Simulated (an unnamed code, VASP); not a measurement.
# Ta2O5: VASP beside the unnamed code, part 2 of 2

One calculation is typed for both programs; each brings its own data sets. How far apart do they land? The cell is taken from a series of runs on this material, whose earlier steps may have relaxed, scaled, displaced or heated it; both programs get it as it stands.

VASP 6.6.1 and the unnamed code.

So far: Set-up; the unnamed code: G0W0 gap, LDA.

## 3. VASP: G0W0 gap, LDA

Level of this step: G0W0 on LDA; plane waves and PAW (Ta_sv_GW, O_GW) (VASP).

The same cell, functional (in two slightly different forms) and mesh now go to VASP, with its own data sets.

Lines of VASP's logs that name or quote its potential files are left out.

The run reads the wave functions of an earlier VASP run, which isn't shown here.

Contents of INCAR:

```
SYSTEM = Ta2O5
PREC = Accurate
ENCUT = 440
ISMEAR = 0
SIGMA = 0.01
LREAL = .FALSE.
GGA = CA
NBANDS = 400
LASPH = .TRUE.
ALGO = EVGW0
NELMGW = 1
ENCUTGW = 150
NOMEGA = 64
PRECFOCK = Fast
NBANDSGW = 48
LWAVE = .FALSE.
LCHARG = .FALSE.
```

Contents of POSCAR:

```
Ta2O5
1.0
    3.6770000000      0.0000000000      0.0000000000
    0.0000000000      3.8970000000      0.0000000000
    0.0000000000      0.0000000000      6.2170000000
Ta O
2 5
Direct
    0.5000000000      0.0000000000      0.5000000000
    0.0000000000      0.0000000000      0.0000000000
    0.0000000000      0.0000000000      0.3219126261
    0.0000000000      0.0000000000      0.6780873739
    0.5000000000      0.5000000000      0.5000000000
    0.5000000000      0.0000000000      0.0000000000
    0.0000000000      0.5000000000      0.0000000000
```

Contents of KPOINTS:

```
Automatic mesh
0
Gamma
4 4 4
0 0 0
```

The projector-augmented-wave data sets are Ta_sv_GW and O_GW (LDA family, release 64).

Run with:

```console
> mpirun -np 16 vasp_std
```

Numbers of over 12 decimals in the logs are rounded to 6 here.

The program printed:

```text
[banner, memory and clock lines left out]
running   16 mpi-ranks, on    1 nodes
 distrk:  each k-point on   16 cores,    1 groups
 distr:  one band on    1 cores,   16 groups

 POSCAR found type information on POSCAR TaO
 POSCAR found :  2 types and       7 ions
|                                                                             |
|           W    W    AA    RRRRR   N    N  II  N    N   GGGG   !!!           |
|           W    W   A  A   R    R  NN   N  II  NN   N  G    G  !!!           |
|           W    W  A    A  R    R  N N  N  II  N N  N  G       !!!           |
|           W WW W  AAAAAA  RRRRR   N  N N  II  N  N N  G  GGG   !            |
|           WW  WW  A    A  R   R   N   NN  II  N   NN  G    G                |
|           W    W  A    A  R    R  N    N  II  N    N   GGGG   !!!           |
|                                                                             |
|     For optimal performance we recommend to set                             |
|       NCORE = 2 up to number-of-cores-per-socket                            |
|     NCORE specifies how many cores store one orbital (NPAR=cpu/NCORE).      |
|     This setting can greatly improve the performance of VASP for DFT.       |
|     The default, NCORE=1 might be grossly inefficient on modern             |
|     multi-core architectures or massively parallel machines. Do your [...]  |
|     Unfortunately you need to use the default for GW and RPA                |
|     calculations (for HF NCORE is supported but not extensively tested      |
|     yet).                                                                   |
|                                                                             |

|                                                                             |
|           W    W    AA    RRRRR   N    N  II  N    N   GGGG   !!!           |
|           W    W   A  A   R    R  NN   N  II  NN   N  G    G  !!!           |
|           W    W  A    A  R    R  N N  N  II  N N  N  G       !!!           |
|           W WW W  AAAAAA  RRRRR   N  N N  II  N  N N  G  GGG   !            |
|           WW  WW  A    A  R   R   N   NN  II  N   NN  G    G                |
|           W    W  A    A  R    R  N    N  II  N    N   GGGG   !!!           |
|                                                                             |
|     The default for ENCUTGWSOFT is different in this version of VASP.       |
|     please manually set ENCUTGWSOFT =150 in the INCAR file.                 |
|                                                                             |

 LDA part: xc-table for (Slater(with rela. corr.)+CA(PZ))
 , standard interpolation
 found WAVECAR, reading the header
 POSCAR, INCAR and KPOINTS ok, starting setup
 FFT: planning ... GRIDC
 FFT: planning ... GRID_SOFT
 FFT: planning ... GRID
 reading WAVECAR
 the WAVECAR file was read successfully
 initial charge from wavefunction

 The Fermi energy was updated, please check that it is located mid-gap
 values below the HOMO (VB) or above the LUMO (CB) will cause erroneous energies
 E-fermi :   4.3691

 calculate exact exchange contribution
 the WAVEDER file was read successfully
|                                                                             |
|           W    W    AA    RRRRR   N    N  II  N    N   GGGG   !!!           |
|           W    W   A  A   R    R  NN   N  II  NN   N  G    G  !!!           |
|           W    W  A    A  R    R  N N  N  II  N N  N  G       !!!           |
|           W WW W  AAAAAA  RRRRR   N  N N  II  N  N N  G  GGG   !            |
|           WW  WW  A    A  R   R   N   NN  II  N   NN  G    G                |
|           W    W  A    A  R    R  N    N  II  N    N   GGGG   !!!           |
|                                                                             |
|     Automatic setting of frequency mesh for GW failed. Frequency mesh       |
|     properly not suitable for determining QP energies. Consider             |
|     increasing number of kpoints.                                           |
|                                                                             |

energies w=
    0.000    0.000    0.780    0.000    1.558    0.000    2.333    0.000
    3.102    0.000    3.864    0.000    4.619    0.000    5.365    0.000
    6.102    0.000    6.828    0.000    7.544    0.000    8.251    0.000
    8.948    0.000    9.635    0.000   10.313    0.000   10.984    0.000
   11.648    0.000   12.306    0.000   12.959    0.000   13.608    0.000
   14.256    0.000   14.902    0.000   15.549    0.000   16.199    0.000
   16.852    0.000   17.511    0.000   18.177    0.000   18.853    0.000
   19.540    0.000   20.241    0.000   20.959    0.000   21.696    0.000
   22.455    0.000   23.240    0.000   24.053    0.000   24.900    0.000
   25.786    0.000   26.716    0.000   27.694    0.000   28.731    0.000
   29.833    0.000   31.009    0.000   32.272    0.000   33.635    0.000
   35.113    0.000   36.727    0.000   38.501    0.000   40.462    0.000
   42.649    0.000   45.105    0.000   47.888    0.000   51.074    0.000
   54.763    0.000   59.085    0.000   64.223    0.000   70.436    0.000
   78.098    0.000   87.782    0.000  100.399    0.000  117.501    0.000
  141.958    0.000  179.744    0.000  245.669    0.000  389.345    0.000
 responsefunction array rank=     384
 LDA part: xc-table for (Slater(with rela. corr.)+CA(PZ))
 , standard interpolation

 allocating   4 responsefunctions rank=   384
 shmem allocating  64 responsefunctions rank=   384
 response function shared by NCSHMEM nodes    1
 Doing            4  frequencies on each core in blocks of           64
NQ=   1    0.0000    0.0000    0.0000,
|.........|.........|.........|.........|.........|.........|.........|.........
 performed       2370000 updates of chi_q(r,r)
[... 23 lines left out ...]
 performed      19737000 updates of chi_q(r,r)
 total number of BLAS operations      21731.67 Gflops
NQ=   8    0.2500    0.5000    0.0000,
|.........|.........|.........|.........|.........|.........|.........|.........
 performed      22836000 updates of chi_q(r,r)
 total number of BLAS operations      25200.20 Gflops
NQ=   9    0.5000    0.5000    0.0000,
|.........|.........|.........|.........|.........|.........|.........|.........
 performed      25206000 updates of chi_q(r,r)
 total number of BLAS operations      27880.75 Gflops
NQ=  10    0.0000    0.0000    0.2500,
|.........|.........|.........|.........|.........|.........|.........|.........
 performed      28305000 updates of chi_q(r,r)
 total number of BLAS operations      31312.28 Gflops
NQ=  11    0.2500    0.0000    0.2500,
|.........|.........|.........|.........|.........|.........|.........|.........
 performed      31788000 updates of chi_q(r,r)
 total number of BLAS operations      35065.95 Gflops
NQ=  12    0.5000    0.0000    0.2500,
|.........|.........|.........|.........|.........|.........|.........|.........
 performed      34887000 updates of chi_q(r,r)
 total number of BLAS operations      38424.09 Gflops
NQ=  13    0.0000    0.2500    0.2500,
|.........|.........|.........|.........|.........|.........|.........|.........
 performed      38524000 updates of chi_q(r,r)
 total number of BLAS operations      42450.78 Gflops
NQ=  14    0.2500    0.2500    0.2500,
|.........|.........|.........|.........|.........|.........|.........|.........
 performed      42314000 updates of chi_q(r,r)
 total number of BLAS operations      46580.11 Gflops
NQ=  15    0.5000    0.2500    0.2500,
|.........|.........|.........|.........|.........|.........|.........|.........
 performed      45951000 updates of chi_q(r,r)
 total number of BLAS operations      50693.86 Gflops
NQ=  16    0.0000    0.5000    0.2500,
|.........|.........|.........|.........|.........|.........|.........|.........
 performed      49050000 updates of chi_q(r,r)
 total number of BLAS operations      54125.40 Gflops
NQ=  17    0.2500    0.5000    0.2500,
|.........|.........|.........|.........|.........|.........|.........|.........
 performed      52533000 updates of chi_q(r,r)
 total number of BLAS operations      58065.43 Gflops
NQ=  18    0.5000    0.5000    0.2500,
|.........|.........|.........|.........|.........|.........|.........|.........
 performed      55632000 updates of chi_q(r,r)
 total number of BLAS operations      61423.56 Gflops
NQ=  19    0.0000    0.0000    0.5000,
|.........|.........|.........|.........|.........|.........|.........|.........
 performed      58002000 updates of chi_q(r,r)
 total number of BLAS operations      64161.44 Gflops
NQ=  20    0.2500    0.0000    0.5000,
|.........|.........|.........|.........|.........|.........|.........|.........
 performed      61101000 updates of chi_q(r,r)
 total number of BLAS operations      67556.18 Gflops
NQ=  21    0.5000    0.0000    0.5000,
|.........|.........|.........|.........|.........|.........|.........|.........
 performed      63471000 updates of chi_q(r,r)
 total number of BLAS operations      70068.35 Gflops
NQ=  22    0.0000    0.2500    0.5000,
|.........|.........|.........|.........|.........|.........|.........|.........
 performed      66570000 updates of chi_q(r,r)
 total number of BLAS operations      73426.49 Gflops
NQ=  23    0.2500    0.2500    0.5000,
|.........|.........|.........|.........|.........|.........|.........|.........
 performed      69900000 updates of chi_q(r,r)
 total number of BLAS operations      77113.09 Gflops
NQ=  24    0.5000    0.2500    0.5000,
|.........|.........|.........|.........|.........|.........|.........|.........
 performed      72999000 updates of chi_q(r,r)
 total number of BLAS operations      80471.22 Gflops
NQ=  25    0.0000    0.5000    0.5000,
|.........|.........|.........|.........|.........|.........|.........|.........
 performed      75369000 updates of chi_q(r,r)
 total number of BLAS operations      83038.92 Gflops
NQ=  26    0.2500    0.5000    0.5000,
|.........|.........|.........|.........|.........|.........|.........|.........
 performed      78468000 updates of chi_q(r,r)
 total number of BLAS operations      86619.63 Gflops
NQ=  27    0.5000    0.5000    0.5000,
|.........|.........|.........|.........|.........|.........|.........|.........
 performed      80838000 updates of chi_q(r,r)
 total number of BLAS operations      89415.45 Gflops
 resolving degeneracies of screened two electron integrals

 calculate QP shifts <psi_nk| G(iteration)W_0 |psi_nk>: iteration 1
 entering main loop
```

Parts of OUTCAR (step 3):

```text
ion  position               nearest neighbor table
   1  0.500  0.000  0.500-   5 1.95   5 1.95   3 2.15   4 2.15   3 2.15   4 2.15
   2  0.000  0.000  0.000-   6 1.84   6 1.84   7 1.95   7 1.95   3 2.00   4 2.00
   3  0.000  0.000  0.322-   2 2.00   1 2.15   1 2.15
   4  0.000  0.000  0.678-   2 2.00   1 2.15   1 2.15
   5  0.500  0.500  0.500-   1 1.95   1 1.95
   6  0.500  0.000  0.000-   2 1.84   2 1.84
   7  0.000  0.500  0.000-   2 1.95   2 1.95

  LATTYP: Found a simple orthorhombic cell.
 ALAT       =     3.6770000000
 B/A-ratio  =     1.0598313843
 C/A-ratio  =     1.6907805276

 Subroutine GETGRP returns: Found  8 space group operations
 (whereof  8 operations were pure point group operations)

The static configuration has the point symmetry D_2h.

 Found     27 irreducible k-points:

   k-points           NKPTS =     27   k-points in BZ     NKDIM =     64   number of bands    NBANDS=    400

   dimension x,y,z NGX =    28 NGY =   28 NGZ =   48
   dimension x,y,z NGXF=    56 NGYF=   56 NGZF=   96

   ENCUT  =  440.0 eV  32.34 Ry    5.69 a.u.   6.29  6.67 10.63*2*pi/ulx,y,z

   NELECT =      56.0000    total number of electrons

  energy-cutoff  :      440.00
  volume of cell :       89.09
      direct lattice vectors                 reciprocal lattice vectors
     3.677000000  0.000000000  0.000000000     0.271960838  0.000000000  0.000000000
     0.000000000  3.897000000  0.000000000     0.000000000  0.256607647  0.000000000
     0.000000000  0.000000000  6.217000000     0.000000000  0.000000000  0.160849284

 k-points in reciprocal lattice and weights: Automatic mesh
   0.00000000  0.00000000  0.00000000       0.016
   0.25000000  0.00000000  0.00000000       0.031
   0.50000000  0.00000000  0.00000000       0.016
   0.00000000  0.25000000  0.00000000       0.031
   0.25000000  0.25000000  0.00000000       0.062
   0.50000000  0.25000000  0.00000000       0.031
   0.00000000  0.50000000  0.00000000       0.016
   0.25000000  0.50000000  0.00000000       0.031
   0.50000000  0.50000000  0.00000000       0.016
[...]
0.25000000  0.50000000  0.50000000       0.031
   0.50000000  0.50000000  0.50000000       0.016

 E-fermi :   4.3691

 QP shifts <psi_nk| G(iteration)W_0 |psi_nk>: iteration 1
 for sc-GW calculations column KS-energies equals QP-energies in previous step
 and V_xc(KS)=  KS-energies - (<T + V_ion + V_H > + <T+V_H+V_ion>^1  + <V_x>^1)
 k-point   1 :       0.0000    0.0000    0.0000
  band No.  KS-energies  QP-energies   sigma(KS)   V_xc(KS)     V^pw_x(r,r')   Z            occupation Imag(sigma)
    ...
     25       2.7448       2.3415     -20.0221     -19.4678     -24.3428       0.7276       2.0000       0.3628
     26       3.4160       3.0778     -20.3955     -19.9322     -24.5959       0.7298       2.0000       0.3332
     27       3.4312       2.9330     -21.4181     -20.7487     -25.8508       0.7443       2.0000       0.3275
     28       3.6180       3.1674     -20.3152     -19.6934     -24.8447       0.7246       2.0000       0.3728
     29       4.5722       5.5234     -12.6743     -13.9134      -7.7977       0.7676       0.0000      -0.3095
     30       5.0092       6.0383     -13.8537     -15.1725      -9.3431       0.7803       0.0000      -0.2572
     31       5.4286       6.4371     -14.4579     -15.7805     -10.0321       0.7625       0.0000      -0.2892
     32       6.3323       7.4949     -13.9563     -15.4266      -9.2443       0.7907       0.0000      -0.2562
    ...

 k-point   2 :       0.2500    0.0000    0.0000
  band No.  KS-energies  QP-energies   sigma(KS)   V_xc(KS)     V^pw_x(r,r')   Z            occupation Imag(sigma)
    ...
     25       2.3035       1.8810     -19.8499     -19.2717     -24.2450       0.7308       2.0000       0.3775
     26       3.0448       2.5328     -18.8659     -18.1535     -23.4087       0.7186       2.0000       0.4318
     27       3.1406       2.6099     -21.1122     -20.4017     -25.4789       0.7470       2.0000       0.3327
     28       3.3347       2.9705     -19.9916     -19.4902     -24.1777       0.7264       2.0000       0.3469
     29       4.9037       5.9022     -13.8138     -15.1337      -8.9569       0.7565       0.0000      -0.3308
     30       4.9878       5.9630     -14.0729     -15.3436      -9.7504       0.7674       0.0000      -0.2688
     31       5.9564       6.9594     -15.3034     -16.6212     -11.1919       0.7611       0.0000      -0.2704
     32       7.7718       8.8853     -15.2471     -16.6930     -10.9485       0.7701       0.0000      -0.2744
    ...

 k-point   3 :       0.5000    0.0000    0.0000
  band No.  KS-energies  QP-energies   sigma(KS)   V_xc(KS)     V^pw_x(r,r')   Z            occupation Imag(sigma)
    ...
     25       2.1351       1.8127     -20.3629     -19.9251     -24.2435       0.7362       2.0000       0.3072
     26       2.6794       2.1376     -18.1655     -17.4128     -22.6830       0.7198       2.0000       0.4621
     27       3.0497       2.4934     -21.1326     -20.3856     -25.5772       0.7448       2.0000       0.3400
     28       3.1135       2.6975     -19.1799     -18.6048     -23.3356       0.7233       2.0000       0.3738
     29       4.4620       5.4190     -13.3594     -14.5921      -8.9690       0.7764       0.0000      -0.2578
     30       4.4987       5.5186     -13.4228     -14.7625      -8.4269       0.7613       0.0000      -0.3194
     31       6.7191       7.7577     -16.1200     -17.5016     -11.9946       0.7518       0.0000      -0.3080
     32       7.6904       8.8293     -16.0937     -17.5913     -11.6914       0.7605       0.0000      -0.3015
    ...

 k-point   4 :       0.0000    0.2500    0.0000
  band No.  KS-energies  QP-energies   sigma(KS)   V_xc(KS)     V^pw_x(r,r')   Z            occupation Imag(sigma)
    ...
     25       2.1443       1.6346     -19.4369     -18.7425     -23.8877       0.7341       2.0000       0.4329
     26       2.7768       2.3094     -20.8046     -20.1756     -25.2262       0.7432       2.0000       0.3552
     27       2.9696       2.6383     -20.7856     -20.3345     -25.1141       0.7343       2.0000       0.3293
     28       3.3006       2.9621     -20.0018     -19.5357     -24.2322       0.7262       2.0000       0.3463
     29       4.7182       5.6749     -12.7450     -13.9953      -7.7844       0.7652       0.0000      -0.3217
     30       6.3611       7.5284     -13.9817     -15.4591      -9.2499       0.7901       0.0000      -0.2578
     31       6.6173       7.6880     -15.5146     -16.9381     -11.1236       0.7522       0.0000      -0.3147
     32       6.7611       7.8243     -15.5777     -17.0064     -10.9958       0.7442       0.0000      -0.3779
    ...

[... 4 further parts left out ...]
```

## 4. Differences

Known differences besides the potentials themselves: the two LDA forms differ slightly; fixed occupations in the unnamed code, narrow Gaussian smearing in VASP; the cutoff is 420 eV in the unnamed code and 440 eV in VASP; VASP's log shows a relativistic correction to its local exchange, the unnamed code's none; the unnamed code integrates over frequency by contour deformation, VASP on a grid of NOMEGA points; the unnamed code's G0W0 levels solve the quasiparticle equation, VASP's are linearised. Total energies have different zeros and are not compared.

The two programs side by side:

| quantity | unnamed code | VASP | difference |
| --- | --- | --- | --- |
| G0W0 gap on the mesh (eV) | 1.38 | 1.52 | -0.14 |
| Kohn-Sham gap under it (eV) | 0.20 | 0.19 | +0.02 |

VASP's log warns that its frequency grid doesn't suit quasiparticle energies on this mesh.

## 5. Summary of results

```
difference in G0W0 gap on the mesh (G0W0 gap, LDA) : -0.14 eV
```

**Reading.** The difference in G0W0 gap on the mesh is -0.14 eV (G0W0 gap, LDA). How closely two codes agree says nothing of how well the functional describes the real material.

## Rerun on a finer frequency grid

One thing was left open. The log of VASP's run of step 3 says:

```text
|     Automatic setting of frequency mesh for GW failed. Frequency mesh       |
|     properly not suitable for determining QP energies. Consider             |
|     increasing number of kpoints.                                           |
```

The input set NOMEGA = 64 and nothing else about the grid, which reaches 389 eV with a spacing of 0.68 eV near 10 eV. Its first step, 0.78 eV, is too large beside a starting gap of 0.19 eV. The warning suggests more k points, but the grid itself can be refined on the same mesh. Unless CSHIFT is set, fewer frequencies also mean a wider broadening of the response, and a wide broadening shifts the quasiparticle levels.

The rerun takes more frequencies, sets the end of the grid's dense part (OMEGAMAX), and fixes CSHIFT so that grid and broadening can be tested one at a time. After a fresh ground state and empty bands, the GW step runs with these changes:

```diff
-NOMEGA = 64
+NOMEGA = 768
+MAXMEM = 1400
+OMEGAMAX = 30
+CSHIFT = 0.2
```

MAXMEM only caps each rank's memory. All runs of the test:

| run | NOMEGA | OMEGAMAX (eV) | CSHIFT (eV) | spacing near 10 eV (eV) | grid warning | gap (eV) |
| --- | --- | --- | --- | --- | --- | --- |
| first run | 64 | default | default | 0.68 | yes | 1.522 |
| the same again | 64 | default | default | 0.68 | yes | 1.522 |
| test | 192 | 30 | 0.4 | 0.12 | yes | 1.340 |
| test | 192 | 30 | 0.2 | 0.12 | yes | 1.305 |
| test | 384 | 30 | 0.2 | 0.07 | no | 1.294 |
| rerun | 768 | 30 | 0.2 | 0.08 | no | 1.290 |
| test | 768 | 30 | 0.1 | 0.08 | no | 1.273 |

Doubling the grid from 384 to 768 points moves the gap by 4 meV, and the warning is gone. By the logs the larger grid is no finer near 10 eV, so it doesn't test the spacing there. Halving the broadening from 0.4 to 0.2 eV moves it by 35 meV, and halving it again by 16 meV. Apart from that spacing, the frequency integration is now good to about 0.04 eV. Differences are taken before rounding. The first run was on 16 MPI ranks of AMD EPYC 9R45 (Zen 5), shared host. The new runs used another build of VASP 6.6.1, on 25 MPI ranks of AMD EPYC (Zen 3) in a virtual machine, shared host.

The quasiparticle gap on this mesh is 1.29 eV, not 1.52 eV: the first grid put it 0.23 eV (18 %) too high. The GW correction to the starting gap is +1.10 eV in place of +1.34 eV. The smallest direct gap goes from 1.70 to 1.45 eV. Anything else that rests on VASP's first quasiparticle levels still carries the first grid's error. Convergence in the bands, the response cutoff and the k mesh is a separate matter, which this test doesn't settle.

Beside the unnamed code, whose run is unchanged:

| quantity (eV) | unnamed code | VASP, first | VASP, rerun | difference, first | difference, rerun |
| --- | --- | --- | --- | --- | --- |
| G0W0 gap | 1.38 | 1.52 | 1.29 | -0.14 | +0.09 |

The two programs' G0W0 gaps were 0.14 eV apart, and now are 0.09 eV apart. The difference has changed sign.

[Lines on the potential files, build, host, timing and source positions are cut from VASP's logs without a mark.]

[Logs are printed without paths, hosts, clocks, repeated set-up lines and the standing remarks that a program may print on its own settings, such as how far it seeks lower states.]

[Hosts, paths, dates, database ids (printed as entryN), source tags and the programs' standing remarks are cut or masked in the printed files.]
